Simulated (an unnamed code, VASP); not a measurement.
## Cross-check of HfTe2 between VASP and the unnamed code

Wanted: the spread between two codes on one cell, functional and k mesh. The cell is taken from a series of runs on this material, whose earlier steps may have relaxed, scaled, displaced or heated it; both programs get it as it stands.

Method: plane waves, with VASP 6.6.1 beside it; LDA, in the unnamed code.

**1. Starting point**

The cell holds 3 atoms: 1 Hf and 2 Te. Its edges and angles: a = 3.916 Å, b = 3.831 Å, c = 31.000 Å, α = 90.0°, β = 90.0°, γ = 120.7°. Vacuum lies along c.

**2. The unnamed code: zone-centre phonons, LDA**

The unnamed code runs on its PAW soft_1 files.

Second derivatives magnify differences that forces hide, and they need a tight electronic threshold.

The input, input.yaml:

```yaml
crystal:
  lattice:
    - [3.9159785178, 0.0, 0.0]
    - [-1.9579892589, 3.2925600749, 0.0]
    - [0.0, 0.0, 31.0]
  atoms:
    - { symbol: Hf, position: [0.3307913861, 0.6615827721, 0.3225806452] }
    - { symbol: Te, position: [0.6679376402, 0.3358752805, 0.3811009274] }
    - { symbol: Te, position: [0.6679376402, 0.3358752805, 0.264060363] }
  periodic: [true, true, false]
kpoints:
  mp_grid: { grid: [12, 12, 1] }
hamiltonian:
  xc: lda
  pseudopotentials: { kind: paw, paw: { folder: soft_1 }, xc_functional: pbe }
scf:
  occupations: { method: gaussian, width: 0.02 }
output:
  eigenvalues: true
phonons:
  method: dfpt
```

The run is started by

```bash
$ dft run input.yaml --threads 4 --pin off --max-ram 16384MiB --backend cpu --events-out ev --progress --plain --runs-dir out
```

Numbers of over 12 decimals in the logs are rounded to 6 here.

The log of the run:

```text
Warning: crystal.symmetry: narrowed to the stabiliser of the run's FFT grids — unitary ops 4 → 2. A phonons.method: dfpt run fills in the rows of the dynamical matrix that it does not solve by its symmetry operations, which is exact only for operations that map its FFT grids onto themselves: filled in by any other, the frequencies could depend on the order in which like atoms are typed, or, by more than the grids' own error, on where the crystal sits among the grids' points. Excluded: 2 operations. The run can therefore solve more perturbations, solve them on more k-points, or both, and cost more. [rest of the remark cut]
Engine: dft, aarch64-unknown-linux-gnu
Pseudopotentials: kind: paw
Pseudopotential: Hf, paw, valence charge 26, recommended cutoff 420 eV (normal), soft_1/Hf.paw
Pseudopotential: Te, paw, valence charge 16, recommended cutoff 420 eV (normal), soft_1/Te.paw
Functional definition: SPW92
  exchange = slater_x
  correlation = pw_c
Crystal: 3 atoms, lattice volume = 399.701 Å³
Basis set: ecut = 420 eV, 7867 PW (Γ), exchange–correlation on 54×54×432 points (8 copies of the dense FFT grid, shifted against one another)
Bands: 35, of which v1, the nominal top of the filled ones, is band 29 counted from 1 (28 counted from 0)
Symmetry: 4 space group operations
k-points: 43 of 144 (irreducible under 2 space group operations, time reversal used)
Non-local potential: Hf, projectors of the file, l = 0: 3, l = 1: 2, l = 2: 2, l = 3: 3
Non-local potential: Te, projectors of the file, l = 0: 2, l = 1: 2, l = 2: 2, l = 3: 1
PAW form: soft (Blöchl's): semilocal exchange-correlation on the pseudo side does not see the compensation charge
PAW frozen core: Hf, regenerated for the run's functional, and the local potential with it (the file was generated under x = pbe(κ = 0.804, μ = 0.219515), c = pbe(β = 0.066725))
PAW frozen core: Te, regenerated for the run's functional, and the local potential with it (the file was generated under x = pbe(κ = 0.804, μ = 0.219515), c = pbe(β = 0.066725))
PAW one-centre angular grid: Hf, 590 points (default); XC on 64 Gauss nodes
PAW one-centre angular grid: Te, 590 points (default); XC on 64 Gauss nodes
Initial density: superposition of atomic densities (neutral atoms: chi_scale 0, normalization atom)
Initial wavefunctions: pseudopotential atomic-orbital guess
Functional: x = slater, c = lda
iter 1 solved again at ethr=1.98e-3 eV; its pass at ethr=3.10e-3 eV (dr2=1.15e0 eV) is discarded
SCF iter   1: F=—  HF=-29134.191522 eV  |F-HF|=—  |Δ(HF+E_count)|=         —  Δρ=1.41e-2  dr2=1.15e0  ethr=1.98e-3  ⟨swp⟩=1.4  Hψ=11878  notcnv=0
preconditioner: auto → Resta (q_TF=auto, 1.978 Å⁻¹)  ε∞=1.8  [insulator: Δε(μ)=0.412 eV  Ē_g=11.105 eV  σ=0.020 eV  W_gap=1.00  n_scr=56 (ndim 8)  ℏωp=10.2 eV  f_vac=0.751  D(μ)=0.00/eV (n_scr^D=0)  ε∞_Penn≈1.8  vacuum switching on, ρ_ref=8.9e-3 e/Å³]
SCF iter   2: F=—  HF=-29133.868380 eV  |F-HF|=—  |Δ(HF+E_count)|=   3.23e-1  Δρ=6.26e-3  dr2=1.90e-1  ethr=1.98e-3  ⟨swp⟩=4.0  Hψ=2692  notcnv=0
SCF iter   3: F=—  HF=-29133.865813 eV  |F-HF|=—  |Δ(HF+E_count)|=   2.57e-3  Δρ=3.84e-3  dr2=2.37e-1  ethr=3.28e-4  ⟨swp⟩=5.6  Hψ=4197  notcnv=0  defer=3
SCF iter   4: F=—  HF=-29133.828015 eV  |F-HF|=—  |Δ(HF+E_count)|=   3.78e-2  Δρ=1.49e-3  dr2=9.33e-3  ethr=3.28e-4  ⟨swp⟩=4.5  Hψ=2891  notcnv=0  defer=22
SCF iter   5: F=—  HF=-29133.827296 eV  |F-HF|=—  |Δ(HF+E_count)|=   7.19e-4  Δρ=3.80e-4  dr2=3.29e-4  ethr=1.61e-5  ⟨swp⟩=3.3  Hψ=3383  notcnv=0  defer=44
SCF iter   6: F=—  HF=-29133.827320 eV  |F-HF|=—  |Δ(HF+E_count)|=   2.44e-5  Δρ=1.21e-4  dr2=3.01e-5  ethr=5.67e-7  ⟨swp⟩=3.3  Hψ=3284  notcnv=0  defer=44
SCF iter   7: F=—  HF=-29133.827324 eV  |F-HF|=—  |Δ(HF+E_count)|=   4.15e-6  Δρ=5.03e-5  dr2=8.20e-6  ethr=5.19e-8  ⟨swp⟩=3.0  Hψ=3175  notcnv=0  defer=44
SCF iter   8: F=—  HF=-29133.827324 eV  |F-HF|=—  |Δ(HF+E_count)|=   5.00e-7  Δρ=1.49e-5  dr2=7.49e-7  ethr=1.41e-8  ⟨swp⟩=3.0  Hψ=3329  notcnv=0  defer=44
SCF iter   9: F=—  HF=-29133.827403 eV  |F-HF|=—  |Δ(HF+E_count)|=   7.90e-5  Δρ=4.39e-6  dr2=5.26e-8  ethr=1.29e-9  ⟨swp⟩=3.0  Hψ=3359  notcnv=0  defer=44
SCF iter  10: F=—  HF=-29133.827403 eV  |F-HF|=—  |Δ(HF+E_count)|=   5.76e-9  Δρ=2.08e-6  dr2=1.09e-8  ethr=9.08e-11  ⟨swp⟩=3.3  Hψ=3286  notcnv=0  defer=44
SCF iter  11: F=—  HF=-29133.827403 eV  |F-HF|=—  |Δ(HF+E_count)|=   3.22e-9  Δρ=1.31e-7  dr2=7.10e-11  ethr=1.88e-11  ⟨swp⟩=2.7  Hψ=2794  notcnv=0  defer=44
SCF iter  12: F=—  HF=-29133.827403 eV  |F-HF|=—  |Δ(HF+E_count)|=  1.20e-10  Δρ=2.40e-8  dr2=5.60e-12  ethr=1.00e-12  ⟨swp⟩=18.6  Hψ=12706  notcnv=0
SCF iter  13: F=—  HF=-29133.827403 eV  |F-HF|=—  |Δ(HF+E_count)|=  6.18e-11  Δρ=2.74e-8  dr2=1.73e-11  ethr=1.00e-12  ⟨swp⟩=8.0  Hψ=7765  notcnv=0
SCF iter  14: F=-29133.827403 eV  HF=-29133.827403 eV  |F-HF|=2.40e-10  |Δ(HF+E_count)|=  3.64e-11  Δρ=6.14e-9  dr2=1.51e-13  ethr=1.00e-12  ⟨swp⟩=6.9  Hψ=7257  notcnv=0
SCF 1 converged in 14 iterations: F = -29133.827403 eV  dr2 = 1.51e-13
  greatest PAW one-centre occupation: 0.999 electrons in one spin orbital (limit 2), on the Te atom at site 1 (counted from 0), in its partial waves of l = 2
DFPT response loops at Γ: preconditioner auto → none (the input reference at scf.mixing.eps_inf says where Resta's filter doesn't serve); β = 0.50; Broyden in place of MSR1
SCF converged after 14 iterations
Free energy (F): -29133.827403 eV
Harris-Foulkes:  -29133.827403 eV  (|F-HF|=2.40e-10)
Internal energy: -29133.827403 eV  (E = F + TS)
E sigma→0 (E₀):  -29133.827403 eV
Fermi energy:    -5.528607 eV
--- Per-component energies (eV) ---
  E_band       = -1587.597994
  E_kinetic    = 755.201806
  E_local      = -154472.498840  (includes V_loc(G=0)·N_el)
  E_nonlocal   = 217.920619
  E_hartree    = 76618.646934
  E_xc         = -507.144413
  E_vxc        = -458.655555  (∫ρ·V_xc dr)
  E_paw        = -16494.218199  (= ΣΔE_a)
  E_vpaw       = -866.860078  (= ΣTr[D̂ρ^β])
  E_aug_tail   = 0.000260  (compensation charges beyond the density's cutoff)
  E_ewald      = 64744.450059
  E_core_change = 3.814372  (= ΣΔE_core)
  E_smearing   = -0.000000  (= −TS)
  E_closure    = -0.000000  (closes the sum)
  Σ components = -29133.827403   (vs F -29133.827403, Δ=0.00e0)
--- Band table (eV; the first three rows and the last of 43) ---
  k-point 0: bands = [... 25 lower, -6.5764, -6.4600, -5.8216, -5.5928, -4.2910, -2.2608, -2.2321, -2.2121, ... 2 higher]
  k-point 1: bands = [... 25 lower, -6.7421, -6.5646, -5.9736, -5.7061, -4.3381, -2.4042, -2.3104, -2.2490, ... 2 higher]
  k-point 2: bands = [... 25 lower, -6.9310, -6.6185, -6.3271, -5.9712, -4.5515, -2.5795, -2.5112, -2.4948, ... 2 higher]
  k-point 42: bands = [... 25 lower, -8.3555, -7.7310, -7.5584, -6.2680, -4.7681, -2.8260, -2.4600, -1.8744, ... 2 higher]
--- Phonons (Γ-DFPT): 9 representative perturbations + reference, on 43 of 144 k-points (Σ response iterations 38) ---
  ASR residual: 2.980e-5 → 0.000e0 eV/Å²; symmetrization residual: 1.093e-5 eV/Å²
  The last average, over the group as it would stand without the narrowing to the FFT grids, took up to 2.043e-5 eV/Å² of the zone centre's force constants
  ASR residual per site (eV/Å²): 2.98e-5 1.46e-5 2.27e-5
  Γ frequencies (cm⁻¹): 0.00 0.00 0.00 51.00 59.23 123.05 133.47 159.07 177.18
  non-analytic LO–TO correction: not included (Born effective charges unavailable; polar crystals: no LO–TO splitting at Γ)
```

The job ended after 2.5 min (4 threads of Arm Neoverse V2, shared host; peak memory 2 GiB).

In the SCF lines HF is the Harris–Foulkes energy and dr2 the Hartree energy of the density residual, in eV; the loop may stop once dr2 is under the threshold and the program's other checks hold. Hψ counts applications of the Hamiltonian.

(Continued in part 2 of 3.)

[Lines on the potential files, build, host, timing and source positions are cut from VASP's logs without a mark.]

[Logs are printed without paths, hosts, clocks, repeated set-up lines and the standing remarks that a program may print on its own settings, such as how far it seeks lower states.]

[Hosts, paths, dates, database ids (printed as entryN), source tags and the programs' standing remarks are cut or masked in the printed files.]

[VASP runs that did not converge can be left out without a line of their own.]
